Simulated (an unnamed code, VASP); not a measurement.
# Mg27O26 (V_O) in two plane-wave programs

Wanted: the spread between two codes on one cell, functional and k mesh. The cell is taken from a series of runs on this material, whose earlier steps may have relaxed, scaled, displaced or heated it; both programs get it as it stands.

Main program and level: unnamed code; plane waves, with VASP 6.6.1 beside it; HSE06.

## 1. The structure

The cell holds 53 atoms: 27 Mg and 26 O. Its edges and angles: a = 8.925 Å, b = 8.925 Å, c = 8.925 Å, α = 60.0°, β = 60.0°, γ = 60.0°. It derives from MgO (MgO (Fm-3m)). Nearest the centre at fractional (0.500, 0.500, 0.500): Mg26 at 2.29 Å, Mg18 at 2.29 Å, Mg17 at 2.29 Å, Mg24 at 2.29 Å, Mg23 at 2.30 Å, Mg15 at 2.30 Å, O43 at 2.91 Å, O42 at 2.91 Å. The cell carries charge +2.

Structure file:

```
Mg O
1.0
     0.00000    6.31124    6.31124
     6.31124    0.00000    6.31124
     6.31124    6.31124    0.00000
Mg O
27 26
Cartesian
  6.3083 6.3133 12.6174
  8.4063 2.1001 6.3063
  10.5214 10.5264 12.6171
  2.0951 0.0023 2.0931
  4.2011 2.1081 2.1011
  6.3082 10.5272 8.4035
  4.2101 6.3129 10.5192
  6.3082 8.4105 10.5200
  8.4154 10.5183 10.5112
  6.3085 2.1001 8.4042
  8.4144 4.2060 8.4123
  10.5222 6.3132 8.4035
  2.1032 2.1082 4.1990
  4.2013 4.2062 4.1992
  6.3083 6.3133 4.0131
  4.2109 2.0993 6.3061
  6.3082 4.0202 6.3061
  8.6013 6.3131 6.3061
  6.3079 4.2152 10.5193
  8.4055 6.3133 10.5201
  10.5133 8.4204 10.5112
  2.0943 4.2159 6.3061
  4.0152 6.3134 6.3061
  6.3082 8.6062 6.3060
  10.5132 10.5183 8.4133
  6.3082 6.3131 8.5992
  8.4151 8.4202 8.4131
  2.0963 2.1013 2.0942
  4.2092 4.2141 2.0944
  6.3078 6.3130 2.0647
  4.2091 2.1014 4.2071
  6.3079 4.2526 4.2455
  8.3700 6.3132 4.2442
  6.3078 2.0718 6.3058
  8.3701 4.2513 6.3061
  10.5496 6.3136 6.3064
  2.0965 4.2142 4.2071
  4.2478 6.3130 4.2456
  6.3082 8.3752 4.2442
  4.2476 4.2526 6.3058
  8.3687 8.3737 6.3064
  6.3083 4.2514 8.3679
  8.3689 6.3135 8.3667
  10.5200 8.4123 8.4052
  2.0668 6.3130 6.3057
  4.2464 8.3752 6.3061
  6.3086 10.5546 6.3064
  4.2462 6.3133 8.3681
  6.3086 8.3737 8.3667
  8.4073 10.5250 8.4052
  6.3085 6.3136 10.5475
  8.4073 8.4123 10.5180
  10.5202 10.5252 10.5181
```

## 2. VASP: single point, HSE06

With cell and atoms fixed, the geometry can't cause a difference; cores, projectors, grids and the points listed under the comparison can.

Lines of VASP's logs that name or quote its potential files are left out.

The run reads the wave functions of an earlier VASP run, which isn't shown here.

INCAR

```
SYSTEM = Mg27O26
PREC = Accurate
ENCUT = 520
EDIFF = 1E-06
NELM = 100
ISMEAR = 0
SIGMA = 0.01
LREAL = Auto
ALGO = Normal
LHFCALC = .TRUE.
AEXX = 0.25
GGA = PE
HFSCREEN = 0.208
LASPH = .TRUE.
NELECT = 208
NBANDS = 141
PRECFOCK = Fast
LORBIT = 11
LWAVE = .FALSE.
LCHARG = .FALSE.
ISIF = 2
ISYM = 0
```

POSCAR

```
Mg27O26
1.0
    0.0000000000      6.3112429120      6.3112429120
    6.3112429120      0.0000000000      6.3112429120
    6.3112429120      6.3112429120      0.0000000000
Mg O
27 26
Direct
    0.9999938203      0.9991988276      0.0003271105
    0.0000117198      0.9992036433      0.3327505054
    0.9999626720      0.9991839910      0.6679117514
    0.0000152484      0.3316232560      0.0003446090
    0.0006450493      0.3322703634      0.3333753494
    0.9999989211      0.3315091426      0.6680042813
    0.9999662988      0.6667760338      0.0003022092
    0.9999950770      0.6668772535      0.3326344115
    0.9993351640      0.6661394629      0.6672604562
    0.3324053917      0.9992131961      0.0003491631
    0.3330514959      0.9998569661      0.3333846793
    0.3323062920      0.9992041612      0.6680103285
    0.3330480503      0.3322664391      0.0009841836
    0.3330699322      0.3322837088      0.3333983359
    0.3183333430      0.3175376124      0.6819960704
    0.3323031761      0.6668789932      0.0003202758
    0.3183322768      0.6808605507      0.3186578754
    0.3183174157      0.6808749683      0.6819790660
    0.6675833512      0.9991776186      0.0002978931
    0.6676826902      0.9991939105      0.3326355638
    0.6669268068      0.9985411938      0.6672656547
    0.6676728275      0.3315118601      0.0003253980
    0.6816634269      0.3175244843      0.3186730402
    0.6816444758      0.3175261632      0.6819898183
    0.6669365831      0.6661278928      0.9996593270
    0.6816485462      0.6808660496      0.3186503190
    0.6669162039      0.6661166854      0.6672356031
    0.1663036732      0.1655106578      0.1666349792
    0.1663142844      0.1655325392      0.5014041280
    0.1639854860      0.1631660678      0.8362917128
    0.1663213094      0.5002793263      0.1666424862
    0.1735159327      0.4991769416      0.5002898673
    0.1732885592      0.4991884267      0.8270194000
    0.1639734112      0.8351621536      0.1643002405
    0.1732852946      0.8259008235      0.5003248433
    0.1640216903      0.8352141848      0.8363449483
    0.5010726371      0.1655255785      0.1666539414
    0.4999628344      0.1727468413      0.5003106382
    0.4999969346      0.1724848956      0.8270364409
    0.4999687176      0.4991696304      0.1738469001
    0.5000126393      0.4992204743      0.8267861420
    0.4999858129      0.8258865746      0.1736397943
    0.5000073529      0.8256781049      0.5003507435
    0.4989169412      0.8328722107      0.8339942718
    0.8359582652      0.1631621558      0.1643150936
    0.8266889150      0.1724966396      0.5003322223
    0.8360075977      0.1632264339      0.8363482477
    0.8267154147      0.4991882971      0.1736036140
    0.8264479534      0.4992310479      0.5003441950
    0.8336691682      0.4981153714      0.8339938266
    0.8360136428      0.8352119726      0.1643543988
    0.8336640513      0.8328796060      0.4992422477
    0.8336804598      0.8328888001      0.8340139354
```

KPOINTS

```
Automatic mesh
0
Gamma
1 1 1
0.25 0.25 0.25
```

PAW data sets: Mg and O (PBE family, release 64).

Launch:

```sh
export OMP_NUM_THREADS=3
mpirun -np 1 vasp_std
```

Numbers of over 12 decimals in the logs are rounded to 6 here.

What it wrote:

```text
[banner, memory and clock lines left out]
running    1 mpi-ranks, on    1 nodes
[...]
Offloading initialized ...    1 GPUs detected
[...]
LDA part: xc-table for (Slater+PW92), standard interpolation
|                                                                             |
|           W    W    AA    RRRRR   N    N  II  N    N   GGGG   !!!           |
|           W    W   A  A   R    R  NN   N  II  NN   N  G    G  !!!           |
|           W    W  A    A  R    R  N N  N  II  N N  N  G       !!!           |
|           W WW W  AAAAAA  RRRRR   N  N N  II  N  N N  G  GGG   !            |
|           WW  WW  A    A  R   R   N   NN  II  N   NN  G    G                |
|           W    W  A    A  R    R  N    N  II  N    N   GGGG   !!!           |
|                                                                             |
|     Your generating k-point grid is not commensurate with the symmetry      |
|     of the lattice. This can cause slow convergence with respect to         |
|     k-points for HF-type calculations.                                      |
[...]
|      ) and/or shift your grid to Gamma (G) (e.g. required for               |
|        hexagonal, fcc, and fcc-orthorhombic lattices).                      |
|      ) and/or set KBLOWUP = .FALSE.                                         |
|                                                                             |

 found WAVECAR, reading the header
 POSCAR, INCAR and KPOINTS ok, starting setup
[...]
reading WAVECAR
 the WAVECAR file was read successfully
 initial charge from wavefunction
 entering main loop
       N       E                     dE             d eps       ncg     rms          rms(c)
DAV:   1    -0.379533528904E+03   -0.37953E+03   -0.62576E+00  1192   0.754E+00    0.157E+00
DAV:   2    -0.379585487030E+03   -0.51958E-01   -0.17379E-01  1291   0.100E+00    0.998E-01
DAV:   3    -0.379566760551E+03    0.18726E-01   -0.14074E-02  1296   0.296E-01    0.633E-01
DAV:   4    -0.379562228532E+03    0.45320E-02   -0.43128E-03  1296   0.178E-01    0.412E-01
[...]
DAV:   9    -0.379559913244E+03    0.16777E-04   -0.12874E-05  1272   0.143E-02    0.292E-02
DAV:  10    -0.379559908727E+03    0.45161E-05   -0.65738E-06  1264   0.103E-02    0.178E-02
DAV:  11    -0.379559907847E+03    0.88084E-06   -0.21570E-06   944   0.570E-03
   1 F= -.37955991E+03 E0= -.37955991E+03  d E =-.181035E-27
```

Parts of OUTCAR (step 2):

```text
  Total      -13.3179354    -13.3265557    -13.3220195     -1.5920079     -1.5928491     -1.5880909
  in kB      -42.4397487    -42.4672186    -42.4527632     -5.0731898     -5.0758703     -5.0607076
  external PRESSURE =     -42.4532435 kB  Pullay stress =       0.0000000 kB

 POSITION                                       TOTAL-FORCE (eV/Angst)
 -----------------------------------------------------------------------------------
      6.30825      6.31327     12.61739        -0.000804     -0.000248     -0.002025
      8.40629      2.10014      6.30629        -0.014196     -0.013727     -0.008393
     10.52145     10.52636     12.61710         0.013485      0.014759      0.007663
      2.09513      0.00227      2.09305        -0.015050     -0.007747     -0.015539
      4.20105      2.10808      2.10111         0.010977      0.009999      0.008161
      6.30817     10.52717      8.40347        -0.000317      0.000541     -0.001484
      4.21009      6.31294     10.51922         0.014907      0.008868      0.014877
      6.30816      8.41055     10.52004        -0.000492     -0.001475      0.000517
      8.41541     10.51829     10.51121        -0.011143     -0.009641     -0.009014
      6.30848      2.10009      8.40417        -0.009029     -0.013093     -0.014270
      8.41441      4.20604      8.41231         0.009640      0.011209      0.009443
     10.52220      6.31324      8.40349        -0.000343      0.000712     -0.001320
      2.10323      2.10816      4.19896         0.008562      0.009156      0.010775
      4.20128      4.20624      4.19921         0.003884      0.003958      0.003351
[...]
-----------------------------------------------------------------------------------
    total drift:                                0.003660     -0.007927      0.013002

  FREE ENERGIE OF THE ION-ELECTRON SYSTEM (eV)
  ---------------------------------------------------
  free  energy   TOTEN  =      -379.5599078467 eV

  energy  without entropy=     -379.5599078467  energy(sigma->0) =     -379.55990785

[... 1 further part left out ...]
```

The run ends at a pressure of -4.25 GPa, with forces up to 0.042 eV/Å.

## 3. The unnamed code: single point, HSE06

The unnamed code runs on its PAW soft_1 files.

The same cell, functional and mesh now go to the unnamed code.

input.yaml

```yaml
crystal:
  checkpoint: "../qp2.hrelax.run"
  host: checkpoint
total_charge: 2
basis:
  ecutwfc: 420
  xc_grid: 2
hamiltonian:
  xc: hse06
  pseudopotentials: { kind: paw, paw: { folder: soft_1 } }
kpoints:
  mp_grid: { grid: [1, 1, 1], shift: [0.25, 0.25, 0.25] }
scf:
  occupations: { method: fixed }
  max_iter: 60
output:
  forces: true
  charged_corrections:
    epsilon: 3.24
    static_epsilon: 10.37
    defect_position: [0.5, 0.5, 0.5]
  eigenvalues: true
  eigenstates: { localisation: true }
  populations: true
checkpoint:
  read: "../qp2.hrelax.run"
  write: "../qp2.hybq.run"
  compress: false
  write_wavefunctions: false
  write_every: 100000
```

Launch:

```sh
dft run input.yaml --threads 4 --pin off --max-ram 14131MiB --backend cpu --events-out ev --progress --plain --runs-dir out
```

What it wrote:

```text
Warning: kpoints.mp_grid.shift: disabling space-group detection — at a shift other than 0 and half a step a hybrid functional's run that is held to the crystal's symmetry can end above its lowest state, and by default nothing tells of it, so the full k-mesh is solved, and no spatial operation symmetrises the density, except that the density of a phonon batch's undisplaced supercell is averaged over the supercell's ow [...]
crystal.checkpoint: the structure is that of <dir>, a `relax` run, at its step 2: its result, under hse06 at a charge of 2 e; 53 atoms read, 0 with a starting moment; crystal.structure_sha256 for this input is
exact exchange: scf.exx.singularity resolves to wigner_seitz, which cuts the screened interaction at the faces of the exchange supercell's Wigner-Seitz cell, so that each pair interacts once, at the shortest of its separations (the periodic images that this leaves out come, for a point-like exchange hole, to about 0.042 eV on a filled level). The cut falls within the interaction's reach, and what an exchange supercel [...]
Engine: dft, aarch64-unknown-linux-gnu
Pseudopotentials: kind: paw
Pseudopotential: Mg, paw, valence charge 10, recommended cutoff 420 eV (normal), soft_1/Mg.paw
Pseudopotential: O, paw, valence charge 6, recommended cutoff 420 eV (normal), soft_1/O.paw
Functional definition: HSE06
  parameter a = 0.25
  parameter omega = 0.11/bohr
  exchange = pbe_x - a*pbe_x_sr(omega) + a*exact_x_sr(omega)
  correlation = pbe_c
davidson cushion auto → on  (no smearing: the cushion is to keep the highest requested band from converging to the state above it; pin scf.eigensolver.cushion to override)
Crystal: 53 atoms, lattice volume = 502.776 Å³
Basis set: ecut = 420 eV, 9841 PW (Γ), exchange–correlation on 120×120×120 points (8 copies of the dense FFT grid, shifted against one another)
Bands: 265, of which v1, the nominal top of the filled ones, is band 212 counted from 1 (211 counted from 0)
Symmetry: 1 space group operations
k-points: 1
Non-local potential: Mg, projectors of the file, l = 0: 3, l = 1: 2, l = 2: 1
Non-local potential: O, projectors of the file, l = 0: 2, l = 1: 2, l = 2: 1
PAW form: soft (Blöchl's): semilocal exchange-correlation on the pseudo side does not see the compensation charge
PAW frozen core: Mg, regenerated for the run's functional, and the local potential with it (the file was generated under x = pbe(κ = 0.804, μ = 0.219515), c = pbe(β = 0.066725))
PAW frozen core: O, regenerated for the run's functional, and the local potential with it (the file was generated under x = pbe(κ = 0.804, μ = 0.219515), c = pbe(β = 0.066725))
PAW one-centre angular grid: Mg, 110 points (default); XC on 96 Gauss nodes
PAW one-centre angular grid: O, 110 points (default); XC on 96 Gauss nodes
Initial density: read from a saved state, or passed on in memory by an earlier SCF of this step, an earlier step, the calling program or the single point that the run made first
Stability of the state it starts from, as read at its close in the unpolarized treatment: not read, because the functional holds exact exchange (a hybrid, or Hartree-Fock), whose exchange loop this test does not read (fock_operator)
Initial wavefunctions: those read from a saved state, or passed on in memory by an earlier step or the calling program
Functional: x = pbe(κ = 0.804, μ = 0.219515) + 0.25 (exact − pbe) at short range (hse, ω = 0.207870 Å⁻¹), c = pbe(β = 0.066725); HSE06 as pw.x's `hse` composes it (authors' and Libxc's form: `xc: wpbeh`)
[...]
hybrid outer 2: dexx = +5.866e-11 eV, tail = 3.13e-11 eV, Δε = 2.51e-5 eV (about 2.51e-5 eV left of the loop's levels), ΔF = 7.04e-5 eV/Å (tail 2.81e-4)
hybrid SCF converged: 2 outer / 6 inner (+0 warm-up), last move |dexx| = 5.87e-11 eV, tail = 3.13e-11 eV
Stability not checked: this state was not tested for a lower state beside it, because the functional holds exact exchange (a hybrid, or Hartree-Fock), whose exchange loop this test does not read (fock_operator; see scf.lower_state_search)
Free energy (F): -66795.311062 eV
Frozen-core exchange: fock
[... 40 lines left out ...]
  atom  18  O     -0.02300684    -0.00063772    -0.00027374
  atom  19  Mg    -0.00026099    -0.00057059    -0.00021649
  atom  20  O     -0.00210650     0.00131664     0.00119668
  atom  21  Mg    -0.00248841     0.00480166    -0.00273752
  atom  22  O      0.00867698     0.00086801     0.00955401
  atom  23  Mg    -0.00096757     0.00004735     0.00060826
  atom  24  O      0.00042359    -0.00967632     0.00924619
[...]
atom  46  Mg     0.00121452     0.02491635     0.00162940
  atom  47  O     -0.00156903     0.00179491    -0.00162343
  atom  48  Mg     0.00343897     0.00254353    -0.00498727
  atom  49  O     -0.00026635    -0.00049055    -0.02338512
  atom  50  Mg     0.00097759     0.00135459     0.02416211
  atom  51  O     -0.00197881    -0.00128081     0.00124014
  atom  52  Mg    -0.00282070    -0.00337830    -0.00358025
  atom  53  O      0.00140395     0.00184581     0.00140689
  max |Σ_I F_I| component: 7.84e-6 eV/Å
--- Charged-cell corrections in eV (Makov–Payne, q = +2.000 e, ε = 3.240 of the electrons, 10.370 with the ions) ---
  F (periodic)     = -66795.311062  (uncorrected; the corrections below are reported, never added to it)
  E_corr1          = +3.228629  (monopole, q²α_M/2εL)
  F Makov-Payne    = n/a  (the rows are of the electrons' constant alone; dft place-levels tells what screens the charge)
  no potential alignment in this run, which stands beside a crystal: run the host's input off dft write-host-input, and read the two finished runs by dft place-levels (neither reads a slab, a wire or a sheet, whose cell leaves a vacuum)
--- Band table (eV) ---
  k-point 0: bands = [... 208 lower, 6.3692, 6.3693, 6.6424, 6.6424, 10.6874, 14.1358, 15.3049, 15.6506, ... 49 higher]
--- Löwdin populations: 53 sites ---
  site symbol       q [e]
     0     Mg      8.4225
     1      O      7.4113
     2     Mg      8.4381
     3      O      7.4101
     4     Mg      8.4381
     5      O      7.4249
     6     Mg      8.4381
     7      O      7.4101
     8     Mg      8.4353
     9      O      7.3969
    10     Mg      8.4377
    11      O      7.3986
    12     Mg      8.4381
    13      O      7.4249
    14     Mg      8.4377
    15      O      7.3986
    16     Mg      8.4353
    17      O      7.4249
    18     Mg      8.4381
    19      O      7.4101
    20     Mg      8.4353
    21      O      7.3969
    22     Mg      8.4377
    23      O      7.3986
[...]
45     Mg      8.4458
    46      O      7.4101
    47     Mg      8.4353
    48      O      7.4249
    49     Mg      8.4458
    50      O      7.4101
    51     Mg      8.4356
    52      O      7.4113
  spilling = 0.008397 (of n_electrons = 424.000000)
```

It took 79 s on 4 threads of Arm Neoverse V1, shared host; peak memory 1.4 GiB.

## 4. Comparison

Known differences besides the potentials themselves: exact exchange at q = 0 is treated differently, which shows on coarse meshes; VASP keeps PBE cores, the unnamed code makes them for the functional; fixed occupations in the unnamed code, narrow Gaussian smearing in VASP; the cutoff is 420 eV in the unnamed code and 520 eV in VASP (PREC = Accurate, projectors in real space); VASP takes a coarser grid for exact exchange (PRECFOCK = Fast); VASP's log warns that its k mesh lacks the lattice's symmetry, so the two programs may sample other points. Total energies have different zeros and are not compared.

Both answers:

| quantity | unnamed code | VASP | difference |
| --- | --- | --- | --- |
| gap on the k mesh (eV) | 4.045 | 3.965 | +0.080 |

The largest component of a force difference here is 17 meV/Å. A gap on the mesh is an upper bound, since the band edges may lie between its points. The cell carries a charge of +2 e against a uniform background, so its pressure also hangs on how the neutralising background is counted, and in a defect's cell a gap may be the spacing between its levels.

## 5. Outcome

| Item | Value |
| --- | --- |
| difference in gap on the k mesh (single point, HSE06) | 0.080 eV |
| r.m.s. force difference (single point, HSE06) | 7.9 meV/Å |

In words: The difference in gap on the k mesh is 0.080 eV (single point, HSE06), at about the 0.08 eV picked in this series as the mark of a large difference. The data sets hold unlike numbers of valence electrons (424 in the unnamed code and 208 in VASP), so part of the differences may come from the potentials. How closely two codes agree says nothing of how well the functional describes the real material.

## A fault in the set-up: VASP summed other k points than those typed

The log of VASP's single point in step 2 has this warning:

```text
|     Your generating k-point grid is not commensurate with the symmetry      |
|     of the lattice. This can cause slow convergence with respect to         |
|     k-points for HF-type calculations.                                      |
|     Suggested SOLUTIONS:                                                    |
|      ) If not already the case, use automatic k-point generation,           |
|      ) and/or shift your grid to Gamma (G) (e.g. required for               |
|        hexagonal, fcc, and fcc-orthorhombic lattices).                      |
|      ) and/or set KBLOWUP = .FALSE.                                         |
```

KPOINTS asks for a 1×1×1 mesh shifted by a quarter step, which is 1 point. The lattice's rotations don't map that mesh onto itself, and even with ISYM = 0 VASP adds its images, so it ran on 4 points. The two programs therefore didn't have the same mesh.

The rerun sets ISYM = -1, which keeps the points as typed. It starts from fresh semilocal orbitals, as the first run did. Changes to INCAR:

```diff
-ISYM = 0
+ISYM = -1
```

VASP rounds the bands to 160 for these ranks. Started by `mpirun -np 32 vasp_std`, it ends with:

```text
DAV:  10    -0.380015446173E+03    0.49622E-05   -0.48129E-06   384   0.804E-03    0.172E-02
DAV:  11    -0.380015444936E+03    0.12376E-05   -0.17111E-06   352   0.466E-03    0.106E-02
DAV:  12    -0.380015444718E+03    0.21817E-06   -0.71214E-07   320   0.294E-03
   1 F= -.38001544E+03 E0= -.38001544E+03  d E =-.275162E-79
```

The runs side by side:

| run | k points | energy (eV) | gap (eV) | pressure (GPa) | largest force (eV/Å) |
| --- | --- | --- | --- | --- | --- |
| first run | 4 | -379.5599 | 3.965 | -4.25 | 0.042 |
| rerun | 1 | -380.0154 | 4.012 | -4.47 | 0.033 |

The warning on the mesh is gone from the rerun's log. The first run was on 1 × NVIDIA H100 80GB HBM3 (shared with other runs) with 1 MPI rank × 3 threads of AMD EPYC 7R13 (Zen 3), shared host. The rerun used another build of VASP 6.6.1, on 32 MPI ranks of AMD EPYC (Zen 3) in a virtual machine, shared host.

The energy goes from -379.5599 to -380.0154 eV and the gap goes from 3.965 to 4.012 eV (+1.2 %). Single force components change by up to 0.011 eV/Å. The rerun's values are the ones to compare with the unnamed code's, although the first run had more k points.

Beside the unnamed code, whose run is unchanged (differences are the unnamed code less VASP):

| quantity | unnamed code | VASP, first | VASP, rerun | difference, first | difference, rerun |
| --- | --- | --- | --- | --- | --- |
| gap (eV) | 4.045 | 3.965 | 4.012 | +0.080 | +0.033 |

The rerun lies closer to the unnamed code, so VASP's set-up was at least part of the first difference there. The r.m.s. difference from the unnamed code's forces goes from 7.9 to 4.9 meV/Å.

[Lines on the potential files, build, host, timing and source positions are cut from VASP's logs without a mark.]

[Logs are printed without paths, hosts, clocks, repeated set-up lines and the standing remarks that a program may print on its own settings, such as how far it seeks lower states.]

[Hosts, paths, dates, database ids (printed as entryN), source tags and the programs' standing remarks are cut or masked in the printed files.]

[VASP runs that did not converge can be left out without a line of their own.]
